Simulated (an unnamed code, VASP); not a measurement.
# Cross-check of MgF2 between VASP and the unnamed code

Aim: how closely do two programs agree when they are given the same cell, functional and k mesh? Valence electrons are named where the data sets of a main pair hold unlike numbers.

Program: the unnamed code. Level of theory: plane waves, with VASP 6.6.1 beside it; LDA. Results are calculated unless marked as measured.

## (1) Set-up

Symmetry: Pa-3, No. 205, cubic system. The conventional cell has a = 4.761 Å, b = 4.761 Å, c = 4.761 Å, α = 90.00°, β = 90.00°, γ = 90.00°. Nearest to Mg lie 6 F at 1.95 Å. Nearest to F lie 3 Mg at 1.95 Å. Farther neighbours and most contacts between anions are not listed.

Structure file:

```cif
data_structure
_symmetry_space_group_name_H-M 'P 1'
_symmetry_Int_Tables_number 1
_cell_length_a 4.7615
_cell_length_b 4.7615
_cell_length_c 4.7615
_cell_angle_alpha 90.000
_cell_angle_beta 90.000
_cell_angle_gamma 90.000
_cell_volume 107.95
loop_
_atom_site_label
_atom_site_type_symbol
_atom_site_fract_x
_atom_site_fract_y
_atom_site_fract_z
_atom_site_occupancy
Mg1 Mg 0.00000 0.50000 0.50000 1
Mg2 Mg 0.50000 0.50000 0.00000 1
Mg3 Mg 0.50000 0.00000 0.50000 1
Mg4 Mg 0.00000 0.00000 0.00000 1
F5 F 0.34510 0.15490 0.84510 1
F6 F 0.15490 0.84510 0.34510 1
F7 F 0.84510 0.34510 0.15490 1
F8 F 0.65490 0.65490 0.65490 1
F9 F 0.65490 0.84510 0.15490 1
F10 F 0.84510 0.15490 0.65490 1
F11 F 0.15490 0.65490 0.84510 1
F12 F 0.34510 0.34510 0.34510 1
```

## (2) the unnamed code: single point, LDA

The unnamed code runs on its default PAW (the set named soft_2) files.

With cell and atoms fixed, the geometry can't cause a difference; cores, projectors, grids and the points listed under the comparison can.

input.yaml reads:

```yaml
crystal:
  lattice:
    - [4.7615, 0.0, 0.0]
    - [0.0, 4.7615, 0.0]
    - [0.0, 0.0, 4.7615]
  atoms:
    - { symbol: Mg, position: [0.0, 0.5, 0.5] }
    - { symbol: Mg, position: [0.5, 0.5, 0.0] }
    - { symbol: Mg, position: [0.5, 0.0, 0.5] }
    - { symbol: Mg, position: [0.0, 0.0, 0.0] }
    - { symbol: F, position: [0.3451, 0.1549, 0.8451] }
    - { symbol: F, position: [0.1549, 0.8451, 0.3451] }
    - { symbol: F, position: [0.8451, 0.3451, 0.1549] }
    - { symbol: F, position: [0.6549, 0.6549, 0.6549] }
    - { symbol: F, position: [0.6549, 0.8451, 0.1549] }
    - { symbol: F, position: [0.8451, 0.1549, 0.6549] }
    - { symbol: F, position: [0.1549, 0.6549, 0.8451] }
    - { symbol: F, position: [0.3451, 0.3451, 0.3451] }
hamiltonian:
  xc: lda
  pseudopotentials: { kind: paw }
kpoints:
  mp_grid: { grid: [4, 4, 4] }
scf:
  occupations: { method: gaussian, width: 0.01 }
  n_extra_bands: 7
output:
  forces: true
  stress: true
  eigenvalues: true
```

The run is started by

```
$ dft run input.yaml --threads 4 --pin off --max-ram 9216MiB --backend cpu --events-out ev --progress --plain --runs-dir out
```

Numbers of over 12 decimals in the logs are rounded to 6 here.

The log of the run:

```text
scf.n_extra_bands = 7 over 48 filled bands (N_el = 96.0): the run solves 55 bands
Engine: dft, aarch64-unknown-linux-gnu
Pseudopotentials: kind: paw
Pseudopotential: Mg, paw, valence charge 10, recommended cutoff 420 eV (normal), Mg.paw
Pseudopotential: F, paw, valence charge 7, recommended cutoff 420 eV (normal), F.paw
[... 14 lines left out ...]
PAW one-centre angular grid: Mg, 110 points (default); XC on 64 Gauss nodes
PAW one-centre angular grid: F, 110 points (default); XC on 64 Gauss nodes
Initial density: superposition of atomic densities (neutral atoms: chi_scale 0, normalization atom), corrected by the library's trained network
Initial wavefunctions: pseudopotential atomic-orbital guess
Functional: x = slater, c = lda
SCF iter   1: F=—  HF=-13976.799740 eV  |F-HF|=—  |Δ(HF+E_count)|=         —  Δρ=2.38e-2  dr2=3.93e-1  ethr=1.77e-3  ⟨swp⟩=7.0  Hψ=2576  notcnv=0
preconditioner: auto → Resta (q_TF=auto, 2.675 Å⁻¹)  ε∞=3.3  [insulator: Δε(μ)=7.385 eV  Ē_g=19.058 eV  σ=0.010 eV  W_gap=1.00  n_scr=32 (ndim 8)  ℏωp=28.6 eV  f_vac=0.000  D(μ)=0.00/eV (n_scr^D=0)  ε∞_Penn≈3.3]
SCF iter   2: F=—  HF=-13976.660809 eV  |F-HF|=—  |Δ(HF+E_count)|=   1.39e-1  Δρ=4.94e-3  dr2=1.01e-2  ethr=4.09e-4  ⟨swp⟩=2.0  Hψ=1044  notcnv=0  defer=29
SCF iter   3: F=—  HF=-13976.656817 eV  |F-HF|=—  |Δ(HF+E_count)|=   3.99e-3  Δρ=2.21e-3  dr2=2.68e-3  ethr=1.06e-5  ⟨swp⟩=2.3  Hψ=1154  notcnv=0  defer=29
SCF iter   4: F=—  HF=-13976.656140 eV  |F-HF|=—  |Δ(HF+E_count)|=   6.77e-4  Δρ=4.35e-4  dr2=9.16e-5  ethr=2.79e-6  ⟨swp⟩=2.0  Hψ=1032  notcnv=0  defer=29
SCF iter   5: F=—  HF=-13976.656136 eV  |F-HF|=—  |Δ(HF+E_count)|=   4.34e-6  Δρ=5.80e-5  dr2=1.49e-6  ethr=9.54e-8  ⟨swp⟩=1.0  Hψ=576  notcnv=0  defer=29
SCF iter   6: F=-13976.656137 eV  HF=-13976.656137 eV  |F-HF|=1.84e-9  |Δ(HF+E_count)|=   1.23e-6  Δρ=4.10e-6  dr2=1.41e-8  ethr=1.04e-10  ⟨swp⟩=10.8  Hψ=2561  notcnv=0
SCF 1 converged in 6 iterations: F = -13976.656137 eV  dr2 = 1.41e-8
  greatest PAW one-centre occupation: 1.000 electrons in one spin orbital (limit 2), on the Mg atom at site 1 (counted from 0), in its partial waves of l = 1
SCF converged after 6 iterations
Free energy (F): -13976.656137 eV
Harris-Foulkes:  -13976.656137 eV  (|F-HF|=1.84e-9)
Internal energy: -13976.656137 eV  (E = F + TS)
E sigma→0 (E₀):  -13976.656137 eV
Fermi energy:    8.218950 eV
--- Per-component energies (eV) ---
  E_band       = -1443.798910
  E_kinetic    = 1975.807608
  E_local      = -9407.937511  (includes V_loc(G=0)·N_el)
  E_nonlocal   = 990.914285
  E_hartree    = 3309.737365
  E_xc         = -749.848252
  E_vxc        = -971.628098  (∫ρ·V_xc dr)
  E_paw        = -2587.121344  (= ΣΔE_a)
  E_vpaw       = -650.451135  (= ΣTr[D̂ρ^β])
  E_aug_tail   = 0.016258  (compensation charges beyond the density's cutoff)
  E_ewald      = -7509.732478
  E_core_change = 1.507931  (= ΣΔE_core)
  E_smearing   = -0.000000  (= −TS)
  E_closure    = 0.000000  (closes the sum)
  Σ components = -13976.656137   (vs F -13976.656137, Δ=0.00e0)
--- Forces (eV/Å), atoms counted from 1 ---
  atom   1  Mg     0.00000000    -0.00000000    -0.00000000
  atom   2  Mg     0.00000000    -0.00000000    -0.00000000
  atom   3  Mg     0.00000000    -0.00000000     0.00000000
  atom   4  Mg     0.00000000    -0.00000000     0.00000000
  atom   5  F     -0.02549266     0.02549266    -0.02549266
  atom   6  F      0.02549266    -0.02549266    -0.02549266
  atom   7  F     -0.02549266    -0.02549266     0.02549266
  atom   8  F      0.02549266     0.02549266     0.02549266
  atom   9  F      0.02549266    -0.02549266     0.02549266
  atom  10  F     -0.02549266     0.02549266     0.02549266
  atom  11  F      0.02549266     0.02549266    -0.02549266
  atom  12  F     -0.02549266    -0.02549266    -0.02549266
  max |Σ_I F_I| component: 2.08e-17 eV/Å
--- Stress (GPa, compression-positive) ---
        9.274585      -0.000000       0.000000
       -0.000000       9.274585       0.000000
        0.000000       0.000000       9.274585
  P = ⅓ Tr σ = 9.2746 GPa (92.746 kbar)
--- Band table (eV; the first three rows and the last of 11) ---
  k-point 0: bands = [... 44 lower, 3.8774, 4.4098, 4.4098, 4.4098, 12.0281, 17.6963, 17.6963, 17.6963, ... 3 higher]
  k-point 1: bands = [... 44 lower, 3.7332, 4.2636, 4.3135, 4.3792, 12.7637, 16.2973, 17.6605, 18.0488, ... 3 higher]
  k-point 2: bands = [... 44 lower, 4.0642, 4.0642, 4.3054, 4.3054, 14.4141, 14.4141, 18.0410, 18.0410, ... 3 higher]
  k-point 10: bands = [... 44 lower, 3.8537, 3.8537, 3.8537, 3.8537, 16.9737, 16.9737, 16.9737, 16.9737, ... 3 higher]
```

Elapsed: 1.5 s, on 4 threads of Arm Neoverse V1, shared host; peak memory 0.41 GiB; 3.9 s of CPU time.

The run ends at a pressure of 9.27 GPa, with forces up to 0.044 eV/Å.

## (3) VASP: single point, LDA

The same cell, functional (in two slightly different forms), mesh and smearing now go to VASP, with its own data sets.

Lines of VASP's logs that name or quote its potential files are left out.

INCAR reads:

```
SYSTEM = MgF2
PREC = Accurate
ENCUT = 520
EDIFF = 1E-07
NELM = 100
ISMEAR = 0
SIGMA = 0.01
LREAL = .FALSE.
ALGO = Normal
GGA = CA
NBANDS = 44
LORBIT = 11
LWAVE = .FALSE.
LCHARG = .FALSE.
KPAR = 4
```

POSCAR reads:

```
MgF2
1.0
    4.7615000000      0.0000000000      0.0000000000
    0.0000000000      4.7615000000      0.0000000000
    0.0000000000      0.0000000000      4.7615000000
Mg F
4 8
Direct
    0.0000000000      0.5000000000      0.5000000000
    0.5000000000      0.5000000000      0.0000000000
    0.5000000000      0.0000000000      0.5000000000
    0.0000000000      0.0000000000      0.0000000000
    0.3451000000      0.1549000000      0.8451000000
    0.1549000000      0.8451000000      0.3451000000
    0.8451000000      0.3451000000      0.1549000000
    0.6549000000      0.6549000000      0.6549000000
    0.6549000000      0.8451000000      0.1549000000
    0.8451000000      0.1549000000      0.6549000000
    0.1549000000      0.6549000000      0.8451000000
    0.3451000000      0.3451000000      0.3451000000
```

KPOINTS reads:

```
Automatic mesh
0
Gamma
4 4 4
0 0 0
```

The projector-augmented-wave data sets are Mg and F (PBE family, release 64).

The run is started by

```
$ mpirun -np 4 vasp_std
```

The log of the run:

```text
[banner, memory and clock lines left out]
running    4 mpi-ranks, on    1 nodes
 distrk:  each k-point on    1 cores,    4 groups
 distr:  one band on    1 cores,    1 groups

 POSCAR found type information on POSCAR MgF
 POSCAR found :  2 types and      12 ions
|                                                                             |
|               ----> ADVICE to this user running VASP <----                  |
|                                                                             |
|     You enforced a specific xc type in the INCAR file but a different       |
|     [... a line on the potential file left out ...]
|     I HOPE YOU KNOW WHAT YOU ARE DOING!                                     |
|                                                                             |

 LDA part: xc-table for (Slater(with rela. corr.)+CA(PZ))
 , standard interpolation
 POSCAR, INCAR and KPOINTS ok, starting setup
 FFT: planning ... GRIDC
 FFT: planning ... GRID_SOFT
 FFT: planning ... GRID
 WAVECAR not read
 entering main loop
       N       E                     dE             d eps       ncg     rms          rms(c)
DAV:   1     0.348603822811E+03    0.34860E+03   -0.36707E+04  1024   0.141E+03
DAV:   2    -0.575026176564E+02   -0.40611E+03   -0.39981E+03  1180   0.327E+02
DAV:   3    -0.731874913430E+02   -0.15685E+02   -0.15641E+02  1188   0.625E+01
[... 6 lines left out ...]
DAV:  10    -0.690127886397E+02   -0.29071E-04   -0.15470E-04  1076   0.774E-02    0.535E-03
DAV:  11    -0.690127887971E+02   -0.15733E-06   -0.22114E-06  1188   0.806E-03    0.246E-03
DAV:  12    -0.690127888122E+02   -0.15091E-07   -0.22052E-08   764   0.963E-04
   1 F= -.69012789E+02 E0= -.69012789E+02  d E =-.508001E-42
```

OUTCAR, selected parts (step 3):

```text
ion  position               nearest neighbor table
   1  0.000  0.500  0.500-   6 1.95   7 1.95   8 1.95  10 1.95  11 1.95  12 1.95   2 3.37   3 3.37
                             4 3.37   2 3.37   4 3.37   3 3.37   4 3.37   4 3.37   2 3.37   3 3.37
   2  0.500  0.500  0.000-   5 1.95   7 1.95   8 1.95   9 1.95  11 1.95  12 1.95   1 3.37   3 3.37
                             4 3.37   1 3.37   3 3.37   3 3.37   4 3.37   3 3.37   1 3.37   4 3.37
   3  0.500  0.000  0.500-   5 1.95   6 1.95   8 1.95   9 1.95  10 1.95  12 1.95   1 3.37   2 3.37
                             4 3.37   2 3.37   4 3.37   1 3.37   2 3.37   2 3.37   1 3.37   4 3.37
   4  0.000  0.000  0.000-   5 1.95   6 1.95   7 1.95   9 1.95  10 1.95  11 1.95   1 3.37   2 3.37
                             3 3.37   1 3.37   3 3.37   1 3.37   2 3.37   1 3.37   2 3.37   3 3.37
   5  0.345  0.155  0.845-   2 1.95   3 1.95   4 1.95
   6  0.155  0.845  0.345-   1 1.95   3 1.95   4 1.95
   7  0.845  0.345  0.155-   1 1.95   2 1.95   4 1.95
   8  0.655  0.655  0.655-   1 1.95   2 1.95   3 1.95
   9  0.655  0.845  0.155-   2 1.95   3 1.95   4 1.95
  10  0.845  0.155  0.655-   1 1.95   3 1.95   4 1.95
  11  0.155  0.655  0.845-   1 1.95   2 1.95   4 1.95
  12  0.345  0.345  0.345-   1 1.95   2 1.95   3 1.95

  LATTYP: Found a simple cubic cell.
 ALAT       =     4.7615000000

 Subroutine GETGRP returns: Found 24 space group operations
 (whereof  6 operations were pure point group operations)

The static configuration has the point symmetry S_6 .
 The point group associated with its full space group is T_h .

 Found     11 irreducible k-points:

   k-points           NKPTS =     11   k-points in BZ     NKDIM =     11   number of bands    NBANDS=     44

   dimension x,y,z NGX =    36 NGY =   36 NGZ =   36
   dimension x,y,z NGXF=    72 NGYF=   72 NGZF=   72

   ENCUT  =  520.0 eV  38.22 Ry    6.18 a.u.   8.85  8.85  8.85*2*pi/ulx,y,z

   NELECT =      64.0000    total number of electrons

 k-points in reciprocal lattice and weights: Automatic mesh
   0.00000000  0.00000000  0.00000000       0.016
   0.25000000  0.00000000  0.00000000       0.094
   0.50000000  0.00000000  0.00000000       0.047
   0.25000000  0.25000000  0.00000000       0.188
   0.50000000  0.25000000  0.00000000       0.094
  -0.25000000  0.50000000  0.00000000       0.094
   0.50000000  0.50000000  0.00000000       0.047
   0.25000000  0.25000000  0.25000000       0.125
   0.50000000  0.25000000  0.25000000       0.188
   0.50000000  0.50000000  0.25000000       0.094
   0.50000000  0.50000000  0.50000000       0.016

 average (electrostatic) potential at core
       1 -35.6309       2 -35.6309       3 -35.6309       4 -35.6309       5 -75.8429
       6 -75.8429       7 -75.8429       8 -75.8429       9 -75.8429      10 -75.8429
      11 -75.8429      12 -75.8429

 E-fermi :   0.0981

 k-point     1 :       0.0000    0.0000    0.0000
  band No.  band energies     occupation
    ...
     28      -1.0406      2.00000
     29      -0.5297      2.00000
     30       0.0037      2.00000
     31       0.0037      2.00000
     32       0.0037      2.00000
     33       7.6083      0.00000
     34      13.2803      0.00000
     35      13.2803      0.00000
     36      13.2803      0.00000
     37      14.5345      0.00000
    ...

 k-point     2 :       0.2500    0.0000    0.0000
  band No.  band energies     occupation
    ...
     28      -0.7110      2.00000
     29      -0.6763      2.00000
     30      -0.1432      2.00000
     31      -0.0932      2.00000
     32      -0.0271      2.00000
     33       8.3464      0.00000
     34      11.8866      0.00000
     35      13.2458      0.00000
     36      13.6348      0.00000
     37      14.3470      0.00000
    ...

 k-point     3 :       0.5000    0.0000    0.0000
  band No.  band energies     occupation
    ...
     28      -0.9206      2.00000
     29      -0.3435      2.00000
     30      -0.3435      2.00000
     31      -0.1013      2.00000
     32      -0.1013      2.00000
     33      10.0004      0.00000
     34      10.0004      0.00000
     35      13.6320      0.00000
     36      13.6320      0.00000
     37      14.2186      0.00000
    ...

  Total        6.0475401      6.0475401      6.0475401     -0.0000000      0.0000000      0.0000000
  in kB       89.7548605     89.7548605     89.7548605     -0.0000000      0.0000000      0.0000000
  external PRESSURE =      89.7548605 kB  Pullay stress =       0.0000000 kB

  energy-cutoff  :      520.00
  volume of cell :      107.95
      direct lattice vectors                 reciprocal lattice vectors
     4.761500000  0.000000000  0.000000000     0.210017852  0.000000000  0.000000000
     0.000000000  4.761500000  0.000000000     0.000000000  0.210017852  0.000000000
     0.000000000  0.000000000  4.761500000     0.000000000  0.000000000  0.210017852

 POSITION                                       TOTAL-FORCE (eV/Angst)
 -----------------------------------------------------------------------------------
      0.00000      2.38075      2.38075        -0.000000      0.000000     -0.000000
      2.38075      2.38075      0.00000        -0.000000      0.000000     -0.000000
      2.38075      0.00000      2.38075        -0.000000      0.000000     -0.000000
      0.00000      0.00000      0.00000        -0.000000      0.000000     -0.000000
      1.64319      0.73756      4.02394        -0.026974      0.026974     -0.026974
      0.73756      4.02394      1.64319         0.026974     -0.026974     -0.026974
      4.02394      1.64319      0.73756        -0.026974     -0.026974      0.026974
      3.11831      3.11831      3.11831         0.026974      0.026974      0.026974
      3.11831      4.02394      0.73756         0.026974     -0.026974      0.026974
      4.02394      0.73756      3.11831        -0.026974      0.026974      0.026974
      0.73756      3.11831      4.02394         0.026974      0.026974     -0.026974
      1.64319      1.64319      1.64319        -0.026974     -0.026974     -0.026974
 -----------------------------------------------------------------------------------
    total drift:                                0.000000     -0.000000      0.000000

  FREE ENERGIE OF THE ION-ELECTRON SYSTEM (eV)
  ---------------------------------------------------
  free  energy   TOTEN  =       -69.0127888122 eV

  energy  without entropy=      -69.0127888122  energy(sigma->0) =      -69.01278881

 total charge
# of ion       s       p       d       tot
------------------------------------------
    1        0.141   0.188   0.096   0.425
    2        0.141   0.188   0.096   0.425
    3        0.141   0.188   0.096   0.425
    4        0.141   0.188   0.096   0.425
    5        1.725   4.431   0.000   6.155
    6        1.725   4.431   0.000   6.155
    7        1.725   4.431   0.000   6.155
    8        1.725   4.431   0.000   6.155
    9        1.725   4.431   0.000   6.155
   10        1.725   4.431   0.000   6.155
   11        1.725   4.431   0.000   6.155
   12        1.725   4.431   0.000   6.155
--------------------------------------------------
tot         14.363  36.197   0.385  50.945

[... 3 further parts left out ...]
```

The gap is read on the k-mesh alone, so it is an upper bound where the band edges lie off the mesh. The PAW data sets were made with PBE, though LDA sets exist; pressures can shift by 1 GPa and more with it.

## (4) Side by side

Known differences besides the potentials themselves: the two LDA forms differ slightly; the data sets hold 96 valence electrons in the unnamed code (on its default PAW (the set named soft_2) files) and 64 in VASP; the cutoff is 420 eV in the unnamed code and 520 eV in VASP; the unnamed code makes its cores anew for this functional, VASP keeps those of its PBE data sets; VASP's log shows a relativistic correction to its local exchange, the unnamed code's none. Total energies have different zeros and are not compared.

Compared:

```csv
quantity,unnamed code,VASP,difference
pressure (GPa),9.27,8.98,+0.30
pressure without the unnamed code's Pulay correction (GPa),8.04,8.98,-0.93
gap on the k mesh (eV),7.618,7.605,+0.014
```

Forces on 8 of the 12 atoms, those with the largest forces and the largest differences (eV/Å; atoms numbered as in POSCAR):

| atom | unnamed code x, y, z | VASP x, y, z |
| --- | --- | --- |
| F5 | -0.025, 0.025, -0.025 | -0.027, 0.027, -0.027 |
| F6 | 0.025, -0.025, -0.025 | 0.027, -0.027, -0.027 |
| F7 | -0.025, -0.025, 0.025 | -0.027, -0.027, 0.027 |
| F8 | 0.025, 0.025, 0.025 | 0.027, 0.027, 0.027 |
| F9 | 0.025, -0.025, 0.025 | 0.027, -0.027, 0.027 |
| F10 | -0.025, 0.025, 0.025 | -0.027, 0.027, 0.027 |
| F11 | 0.025, 0.025, -0.025 | 0.027, 0.027, -0.027 |
| F12 | -0.025, -0.025, -0.025 | -0.027, -0.027, -0.027 |

The forces differ by 1.2 meV/Å r.m.s., which is 5.5 % of the r.m.s. force of 0.022 eV/Å (both taken over all components). A gap on the mesh is an upper bound, since the band edges may lie between its points. The unnamed code's pressure holds a Pulay correction of 1.23 GPa; VASP's holds none.

## (5) Summary of results

| Quantity | Value |
| --- | --- |
| difference in gap on the k mesh (single point, LDA) | 0.014 eV |

In words: The difference in gap on the k mesh is 0.014 eV (single point, LDA), within the 0.08 eV picked in this series as the mark of a large difference. The data sets hold unlike numbers of valence electrons (96 in the unnamed code and 64 in VASP), so part of the differences may come from the potentials. Such differences can come from data sets, numerical settings and the points named under the comparisons, not from the functional's error against experiment.

## Going back: PBE's data sets in an LDA run

VASP's single point in step 3 uses LDA with data sets that were made with PBE. VASP accepts that, but the frozen core and the partial waves then belong to another functional, which can shift the pressure.

Below, "first run" is VASP's single point in step 3. The reruns take the LDA data sets of the same names, first at the same cutoff and then with the cutoff raised. Changes from the first run's INCAR to the rerun's:

```diff
-ENCUT = 520
+ENCUT = 1200
```

Started by `mpirun -np 4 vasp_std`, the last run ends with:

```text
DAV:  10    -0.696011649083E+02   -0.14047E-04   -0.21363E-04  1060   0.900E-02    0.651E-03
DAV:  11    -0.696011649940E+02   -0.85672E-07   -0.30020E-06  1192   0.977E-03    0.307E-03
DAV:  12    -0.696011649994E+02   -0.53606E-08   -0.34492E-08   760   0.117E-03
   1 F= -.69601165E+02 E0= -.69601165E+02  d E =-.325330E-38
```

The runs side by side:

| run | release of the data sets | ENCUT (eV) | pressure (GPa) | gap (eV) |
| --- | --- | --- | --- | --- |
| first run | PBE 64 | 520 | 8.98 | 7.605 |
| the same again | PBE 64 | 520 | 8.98 | 7.605 |
| test | LDA 64 | 520 | 7.36 | 7.581 |
| test | LDA 64 | 730 | 7.10 | 7.588 |
| test | LDA 64 | 940 | 7.64 | 7.588 |
| rerun | LDA 64 | 1200 | 7.61 | 7.588 |

The last two rows agree within 0.001 eV and 0.03 GPa, so the tabulated values have converged to about that. The first run was on 4 MPI ranks of Intel Xeon Platinum 8259CL at 2.50GHz (Skylake/Cascade Lake), shared host. The later ones used another build of VASP 6.6.1, on AMD EPYC (Zen 3 and Zen 4) in virtual machines on shared hosts, so their times compare only roughly.

The pressure goes from 8.98 to 7.61 GPa. The data sets alone move the pressure by -1.62 GPa, and the cutoff by +0.25 GPa. So for this pressure the mismatch of the data sets isn't small, whatever is said of it above. Single force components change by up to 0.009 eV/Å.

Beside the unnamed code, whose run is unchanged (differences are the unnamed code less VASP):

| quantity | unnamed code | VASP, first | VASP, rerun | difference, first | difference, rerun |
| --- | --- | --- | --- | --- | --- |
| gap (eV) | 7.618 | 7.605 | 7.588 | +0.014 | +0.030 |
| pressure (GPa) | 9.27 | 8.98 | 7.61 | +0.30 | +1.67 |

The r.m.s. difference from the unnamed code's forces goes from 1.2 to 8.5 meV/Å. The rerun lies farther from the unnamed code in every row, so this doesn't explain the difference. The unnamed code's own settings weren't tested.

[Lines on the potential files, build, host, timing and source positions are cut from VASP's logs without a mark.]

[Logs are printed without paths, hosts, clocks, repeated set-up lines and the standing remarks that a program may print on its own settings, such as how far it seeks lower states.]

[Hosts, paths, dates, database ids (printed as entryN), source tags and the programs' standing remarks are cut or masked in the printed files.]

[VASP runs that did not converge can be left out without a line of their own.]
